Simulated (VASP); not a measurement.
# SiB4N (F-43m) in VASP: further runs

SiB4N is run at these levels: PBE; tasks: single point, relaxation of cell and atoms.

Program: VASP 6.6.1. These are calculated values, not measurements. Logs are shortened: lines on timing, memory, paths and dates and some standing lists are left out, and cuts for length are marked.

### Step 1. The cell of the first run

It takes space group F-43m (No. 216, cubic). Conventional cell: a = 5.590 Å, b = 5.590 Å, c = 5.590 Å, α = 90.00°, β = 90.00°, γ = 90.00°. Si (site symmetry -43m) has 12 B at 2.32 Å and 4 N at 2.42 Å within 3.1 Å. B (site symmetry 3m) has 6 B at 1.96 to 1.99 Å and 3 N at 2.32 Å and 3 Si at 2.32 Å within 2.6 Å. N (site symmetry -43m) has 12 B at 2.32 Å and 4 Si at 2.42 Å within 3.1 Å.

The cell was built from a structure type or drawn by symmetry, and may not be a known phase.

### Step 2. Single point, PBE

INCAR reads:

```
PREC = Accurate
ENCUT = 520
EDIFF = 1E-6
ISMEAR = 0
SIGMA = 0.1
LREAL = F
LASPH = T
NELM = 100
ALGO = Normal
ISIF = 2
LWAVE = F
LCHARG = T
GGA = PE
LELF = T
LVHAR = T
NBANDS = 20
```

KPOINTS reads:

```
Automatic mesh
0
Gamma
  6 6 6
```

POSCAR reads:

```
SiB4N
1.0
    0.0000000000      2.7949432004      2.7949432004
    2.7949432004      0.0000000000      2.7949432004
    2.7949432004      2.7949432004      0.0000000000
Si B N
1 4 1
Direct
    0.0000000000      0.0000000000      0.0000000000
    0.8727565781      0.3757478073      0.3757478073
    0.3757478073      0.3757478073      0.3757478073
    0.3757478073      0.8727565781      0.3757478073
    0.3757478073      0.3757478073      0.8727565781
    0.7500000000      0.7500000000      0.7500000000
```

Potentials or basis: VASP PAW PBE potentials, release 64 (Si, B, N).

Command:

```sh
$ cat potpaw_PBE.64/Si/POTCAR potpaw_PBE.64/B/POTCAR potpaw_PBE.64/N/POTCAR > POTCAR
$ mpirun -np 1 vasp_std > vasp.out
```

OUTCAR:

```text
PREC = Accurate
   ENCUT = 520
   EDIFF = 1E-6
   ISMEAR = 0
   LREAL = F
   LASPH = T
   NELM = 100
   ISIF = 2
   GGA = PE

 ion  position               nearest neighbor table
   1  0.000  0.000  0.000-   2 2.32   4 2.32   2 2.32   5 2.32   4 2.32   5 2.32   3 2.32   3 2.32
                             3 2.32   2 2.32   4 2.32   5 2.32   6 2.42   6 2.42   6 2.42   6 2.42
   2  0.873  0.376  0.376-   3 1.96   4 1.96   5 1.96   3 1.99   5 1.99   4 1.99   1 2.32   1 2.32
                             1 2.32
   3  0.376  0.376  0.376-   2 1.96   4 1.96   5 1.96   5 1.99   4 1.99   2 1.99   1 2.32   1 2.32
                             1 2.32
   4  0.376  0.873  0.376-   2 1.96   3 1.96   5 1.96   5 1.99   3 1.99   2 1.99   1 2.32   1 2.32
                             1 2.32
   5  0.376  0.376  0.873-   2 1.96   3 1.96   4 1.96   3 1.99   4 1.99   2 1.99   1 2.32   1 2.32
                             1 2.32
   6  0.750  0.750  0.750-   1 2.42   1 2.42   1 2.42   1 2.42

  LATTYP: Found a face centered cubic cell.
 ALAT       =     5.5898864008

  Lattice vectors:

 A1 = (   0.0000000000,   2.7949432004,   2.7949432004)
 A2 = (   2.7949432004,   0.0000000000,   2.7949432004)
 A3 = (   2.7949432004,   2.7949432004,   0.0000000000)

Analysis of symmetry for initial positions (statically):
=====================================================================
 Subroutine PRICEL returns:
 Original cell was already a primitive cell.

 Routine SETGRP: Setting up the symmetry group for a
 face centered cubic supercell.

 Subroutine GETGRP returns: Found 24 space group operations
 (whereof 24 operations were pure point group operations)
 out of a pool of 48 trial point group operations.

The static configuration has the point symmetry T_d .

Analysis of symmetry for dynamics (positions and initial velocities):
=====================================================================
 Subroutine PRICEL returns:
 Original cell was already a primitive cell.

 Routine SETGRP: Setting up the symmetry group for a
 face centered cubic supercell.

 Subroutine GETGRP returns: Found 24 space group operations
 (whereof 24 operations were pure point group operations)
 out of a pool of 48 trial point group operations.

The dynamic configuration has the point symmetry T_d .

 Subroutine INISYM returns: Found 24 space group operations
 (whereof 24 operations are pure point group operations),
 and found     1 'primitive' translations

----------------------------------------------------------------------------------------

                                     Primitive cell

  volume of cell :      43.6666

  direct lattice vectors                    reciprocal lattice vectors
     0.000000000  2.794943200  2.794943200    -0.178894512  0.178894512  0.178894512
     2.794943200  0.000000000  2.794943200     0.178894512 -0.178894512  0.178894512
     2.794943200  2.794943200  0.000000000     0.178894512  0.178894512 -0.178894512

  length of vectors
     3.952646580  3.952646580  3.952646580     0.309854384  0.309854384  0.309854384

  position of ions in fractional coordinates (direct lattice)
     0.000000000  0.000000000  0.000000000
     0.872756578  0.375747807  0.375747807
     0.375747807  0.375747807  0.375747807
     0.375747807  0.872756578  0.375747807
     0.375747807  0.375747807  0.872756578
     0.750000000  0.750000000  0.750000000

  ion indices of the primitive-cell ions
   primitive index   ion index
                 1           1
                 2           2
                 3           3
                 4           4
                 5           5
                 6           6

----------------------------------------------------------------------------------------

 KPOINTS: Automatic mesh

Automatic generation of k-mesh.
 Grid dimensions read from file:
 generate k-points for:    6    6    6

 Generating k-lattice:

  Cartesian coordinates                     Fractional coordinates (reciprocal lattice)
    -0.029815752  0.029815752  0.029815752     0.166666667  0.000000000  0.000000000
     0.029815752 -0.029815752  0.029815752     0.000000000  0.166666667  0.000000000
     0.029815752  0.029815752 -0.029815752     0.000000000  0.000000000  0.166666667

  Length of vectors
     0.051642397  0.051642397  0.051642397

  Shift w.r.t. Gamma in fractional coordinates (k-lattice)
     0.000000000  0.000000000  0.000000000

 Subroutine IBZKPT returns following result:
 ===========================================

 Found     16 irreducible k-points:

 Following reciprocal coordinates:
            Coordinates               Weight
  0.000000  0.000000  0.000000      1.000000
  0.166667  0.000000  0.000000      8.000000
  0.333333  0.000000  0.000000      8.000000
  0.500000  0.000000  0.000000      4.000000
  0.166667  0.166667  0.000000      6.000000
  0.333333  0.166667  0.000000     24.000000
[... 8 lines left out ...]
 -0.333333  0.333333  0.166667     24.000000
 -0.333333  0.500000  0.166667     12.000000
   k-points           NKPTS =     16   k-points in BZ     NKDIM =     16   number of bands    NBANDS=     20
   number of dos      NEDOS =    301   number of ions     NIONS =      6
   total plane-waves  NPLWV =  27000
   dimension x,y,z NGX =    30 NGY =   30 NGZ =   30
   dimension x,y,z NGXF=    60 NGYF=   60 NGZF=   60
   ions per type =               1   4   1
   NGX,Y,Z   is equivalent  to a cutoff of  12.62, 12.62, 12.62 a.u.
   NGXF,Y,Z  is equivalent  to a cutoff of  25.24, 25.24, 25.24 a.u.
 SYSTEM =  unknown system
   PREC   = accura    normal or accurate (medium, high low for compatibility)
   ISTART =      0    job   : 0-new  1-cont  2-samecut
   ICHARG =      2    charge: 1-file 2-atom 10-const
   ISPIN  =      1    spin polarized calculation?
   LNONCOLLINEAR =      F non collinear calculations
   LSORBIT =      F    spin-orbit coupling
   LASPH  =      T    aspherical Exc in radial PAW
   ENCUT  =  520.0 eV  38.22 Ry    6.18 a.u.   7.35  7.35  7.35*2*pi/ulx,y,z
   NELM   =    100;   NELMIN=  2; NELMDL= -5     # of ELM steps
   EDIFF  = 0.1E-05   stopping-criterion for ELM
   LREAL  =      F    real-space projection
   EDIFFG = 0.1E-04   stopping-criterion for IOM
   NSW    =      0    number of steps for IOM
   IBRION =     -1    ionic relax: 0-MD 1-quasi-New 2-CG
   NFREE  =      0    steps in history (QN), initial steepest desc. (CG)
   ISIF   =      2    stress and relaxation
   ISYM   =      2    0-nonsym 1-usesym 2-fastsym
   POTIM  = 0.5000    time-step for ionic-motion
   TEBEG  =    0.0;   TEEND  =   0.0 temperature during run
   PSTRESS=    0.0 pullay stress
   NELECT =      21.0000    total number of electrons
   NUPDOWN=      -1.0000    fix difference up-down
   EMIN   =  10.00;   EMAX   =-10.00  energy-range for DOS
   EFERMI =   0.00;   METHOD = LEGACY
   ISMEAR =     0;   SIGMA  =   0.10  broadening in eV -4-tet -1-fermi 0-gaus
   EFERMI_NEDOS =   21; number of points for ismear=-14 and -15
   IALGO  =     38    algorithm
   IMIX   =      4    mixing-type and parameters
     AMIX     =   0.40;   BMIX     =  1.00
     AMIX_MAG =   1.60;   BMIX_MAG =  1.00
  volume/ion in A,a.u.               =       7.28        49.11
  Fermi-wavevector in a.u.,A,eV,Ry     =   1.282621  2.423802 22.383164  1.645116
  Thomas-Fermi vector in A             =   2.414922
   LORBIT       =      0    0 simple, 1 ext, 2 COOP (PROOUT), +10 PAW based schemes
   GGA     = PE    functional components
   LHFCALC =     F    Hartree Fock is set to
   AEXX    =    0.0000 exact exchange contribution
   IVDW    =     0    specifies the selected vdW correction
   LEPSILON=     F    determine dielectric tensor
   LRPA    =     F    only Hartree local field effects (RPA)
 non-spin polarized calculation
 Gauss-broadening in eV      SIGMA  =   0.10
  energy-cutoff  :      520.00
  volume of cell :       43.67
 maximum number of plane-waves:      1243
 NGX is ok and might be reduce to    30
   NGX = 15   NGY = 15   NGZ = 15

 number of electron      21.0000001 magnetization

 Free energy of the ion-electron system (eV)
  ---------------------------------------------------
  ext. energy  EPLUGINS =         0.00000000
  ---------------------------------------------------
  free energy    TOTEN  =       -30.13812851 eV

  energy without entropy =      -30.11838803  energy(sigma->0) =      -30.12825827

 E-fermi :   9.9812     XC(G=0): -12.6139

 val. band max:        9.9768469340   @ k =  -0.1667   0.1667   0.0000
 cond. band min:       9.9934926392   @ k =   0.5000   0.1667   0.0000
 fundamental gap:      0.0166457052
 Fermi energy:         9.9812451096

 k-point     1 :       0.0000    0.0000    0.0000
  band No.  band energies     occupation
      1      -8.5788      2.00000
      2      -0.8980      2.00000
      3       1.7810      2.00000
      4       3.1018      2.00000
      5       3.1018      2.00000
      6       3.1018      2.00000
[... 12 lines left out ...]
     19      20.7171      0.00000
     20      20.7171      0.00000

 k-point     2 :       0.1667    0.0000    0.0000
  band No.  band energies     occupation
      1      -8.2706      2.00000
      2      -1.5709      2.00000
      3       1.0208      2.00000
      4       2.5937      2.00000
      5       2.9118      2.00000
      6       2.9118      2.00000
[... 12 lines left out ...]
     19      19.7100      0.00000
     20      19.7100      0.00000
[... 281 lines left out ...]
      3      -1.9897      2.00000
      4      -1.1714      2.00000
      5       2.9613      2.00000
      6       3.4947      2.00000
[... 12 lines left out ...]
     19      17.8437      0.00000
     20      18.7451      0.00000

 k-point    16 :      -0.3333    0.5000    0.1667
  band No.  band energies     occupation
      1      -5.7482      2.00000
      2      -3.1221      2.00000
      3      -2.8289      2.00000
      4      -1.6698      2.00000
      5       2.2536      2.00000
      6       3.2755      2.00000
[... 12 lines left out ...]
     19      18.3229      0.00000
     20      18.5853      0.00000

------------------------ aborting loop because EDIFF is reached ----------------------------------------

  FORCE on cell =-STRESS in cart. coord.  units (eV):
  Direction    XX          YY          ZZ          XY          YZ          ZX
  --------------------------------------------------------------------------------------
  -------------------------------------------------------------------------------------
  Total       -0.1216943     -0.1216943     -0.1216943      0.0000000     -0.0000000      0.0000000
  in kB       -4.4651052     -4.4651052     -4.4651052      0.0000000     -0.0000000      0.0000000
  external PRESSURE =      -4.4651052 kB  Pullay stress =       0.0000000 kB

 VOLUME and BASIS-vectors are now :
 -----------------------------------------------------------------------------
  energy-cutoff  :      520.00
  volume of cell :       43.67
      direct lattice vectors                 reciprocal lattice vectors
     0.000000000  2.794943200  2.794943200    -0.178894512  0.178894512  0.178894512
     2.794943200  0.000000000  2.794943200     0.178894512 -0.178894512  0.178894512
     2.794943200  2.794943200  0.000000000     0.178894512  0.178894512 -0.178894512

 POSITION                                       TOTAL-FORCE (eV/Angst)
 -----------------------------------------------------------------------------------
      0.00000      0.00000      0.00000         0.000000      0.000000      0.000000
      2.10039      3.48950      3.48950        -0.004281      0.004281      0.004281
      2.10039      2.10039      2.10039        -0.004281     -0.004281     -0.004281
      3.48950      2.10039      3.48950         0.004281     -0.004281      0.004281
      3.48950      3.48950      2.10039         0.004281      0.004281     -0.004281
      4.19241      4.19241      4.19241         0.000000      0.000000      0.000000
 -----------------------------------------------------------------------------------
    total drift:                                0.000000      0.000000     -0.000000

  FREE ENERGIE OF THE ION-ELECTRON SYSTEM (eV)
  ---------------------------------------------------
  free  energy   TOTEN  =       -30.1381285078 eV

  energy  without entropy=      -30.1183880302  energy(sigma->0) =      -30.12825827
```

Run time: 19 s. Hardware: 1 thread of Intel Xeon Platinum 8488C (Sapphire Rapids), shared host; peak memory 0.16 GiB.

What came out:

- Free energy: -30.1381 eV
- Pressure: -0.4 GPa
- Largest force: 0.007 eV/Å
- Band gap on the k mesh: zero (an odd number of electrons rules out a gap without spin polarisation)

Forces in eV/Å, atoms in the order of the input:
```
Si   0.000  0.000  0.000
B   -0.004  0.004  0.004
B   -0.004 -0.004 -0.004
B    0.004 -0.004  0.004
B    0.004  0.004 -0.004
N    0.000  0.000  0.000
```

### Step 3. Relaxation of cell and atoms, PBE

This run uses another cell than the first one, of 9.42 Å³/atom.

INCAR reads:

```
SYSTEM = SiB4N
PREC     = Accurate       ! precision mode
ENCUT    = 600            ! plane-wave cutoff, eV
EDIFF    = 1E-6           ! SCF threshold, eV
ISMEAR   = 0              ! smearing method
SIGMA    = 0.1            ! smearing width, eV
LREAL    = .FALSE.        ! projectors in reciprocal space
LASPH    = .TRUE.         ! aspherical terms in the spheres
NELM     = 80             ! most SCF steps
ALGO     = Normal         ! electronic algorithm
ISIF     = 3              ! what is computed and relaxed
LWAVE    = .FALSE.        ! write WAVECAR
LCHARG   = .FALSE.        ! write CHGCAR
GGA      = PE             ! functional
IBRION   = 2              ! ionic algorithm
NSW      = 90             ! ionic steps
EDIFFG   = -0.04          ! ionic threshold
```

KPOINTS reads:

```
Automatic mesh
0
G
  6 6 6
  0 0 0
```

POSCAR reads:

```
SiB4N
1.0
    0.0000000000      3.0455592600      3.0455592600
    3.0455592600      0.0000000000      3.0455592600
    3.0455592600      3.0455592600      0.0000000000
Si B N
1 4 1
Direct
    0.0000000000      0.0000000000      0.0000000000
    0.8749721900      0.3750092700      0.3750092700
    0.3750092700      0.3750092700      0.3750092700
    0.3750092700      0.8749721900      0.3750092700
    0.3750092700      0.3750092700      0.8749721900
    0.7500000000      0.7500000000      0.7500000000
```

Potentials or basis: VASP PAW PBE potentials, release 64 (Si, B, N).

Command:

```sh
$ cat potpaw_PBE.64/Si/POTCAR potpaw_PBE.64/B/POTCAR potpaw_PBE.64/N/POTCAR > POTCAR
$ mpirun -np 1 vasp_std > vasp.out
```

Run time: 44 s. Hardware: 1 thread of Intel Xeon Platinum 8488C (Sapphire Rapids), shared host; peak memory 0.21 GiB.

The run converged. Its results:

```
Free energy                           : -30.1497 eV
Relaxed volume                        : 7.26 Å³/atom
Relaxed cell                          : a = 3.950 Å, b = 3.950 Å, c = 3.950 Å, α = 60.00°, β = 60.00°, γ = 60.00°
Space group after relaxing (to 0.1 Å) : F-43m (No. 216)
Energy gained by relaxing             : 245.5 meV/atom
Ionic steps                           : 3
Pressure after relaxing               : -0.1 GPa
```

Step by step:
```
step  energy change (eV)  largest force (eV/Å)  pressure (GPa)  volume (Å³)
   1              0.0000                0.2246          -28.55        56.50
   2             -1.4717                0.0196           -1.30        43.86
   3             -1.4729                0.0312           -0.10        43.58
```

Final structure:
```
Si B N
1.0
     0.00000    2.79315    2.79315
     2.79315    0.00000    2.79315
     2.79315    2.79315    0.00000
Si B N
1 4 1
Direct
  0.00000 0.00000 0.00000
  0.87181 0.37606 0.37606
  0.37606 0.37606 0.37606
  0.37606 0.87181 0.37606
  0.37606 0.37606 0.87181
  0.75000 0.75000 0.75000
```

Levels at points of the mesh, in eV from the Fermi level:
```
           k point  band 9  band 10  band 11  band 12  band 13  band 14
(0.00, 0.00, 0.00)   -4.30    -2.35    -2.35    -1.47    -0.64    -0.64
(0.50, 0.00, 0.00)   -1.44    -0.04    -0.04     1.14     2.21     2.21
(0.50, 0.50, 0.00)   -0.15    -0.15     1.41     2.55     2.57     2.65
```

Caveat: the volume moved by over 15 % at a fixed basis, so the end points are rough; the highest band isn't always empty, so the run may have too few bands.

The «fundamental gap» in VASP's log is the distance between the sampled levels on either side of the Fermi energy, which even a metal has on a finite mesh.

Follow-up:

The output of one of the VASP runs behind these results (SiB4N, PBE, 6×6×6 mesh) holds a warning:

```
Your highest band is occupied at some k-points! Unless you are
performing a calculation for an insulator or semiconductor, without
unoccupied bands, you have included TOO FEW BANDS!! Please increase
the parameter NBANDS in file INCAR to ensure that the highest band
is unoccupied at all k-points. It is always recommended to include
a few unoccupied bands to accelerate the convergence of
molecular-dynamics runs (even for insulators or semiconductors),
since the presence of unoccupied bands improves wavefunction
prediction and helps to suppress 'band-crossings'.
```

With 14 bands the highest one wasn't always empty. A run without an empty band can't tell whether further states should be occupied, and if they should, its results are off.

So the calculation was run again with this line in the INCAR, all else as before:

```
NBANDS = 20
```

The warning no longer appears.

|  | first run | second run |
| --- | --- | --- |
| energy per atom, σ → 0 (eV) | -5.0233 | -5.0242 |
| relaxed volume per atom (Å³) | 7.26 | 7.27 |
| relaxed length of the first cell vector (Å) | 3.950 | 3.950 |

Here the values hardly move, which could only be known by checking.

Both runs used VASP 6.6.1, the later one in a build with local bug fixes. The second took 47 s on one core of an Intel Xeon Platinum 8375C, on a shared host.
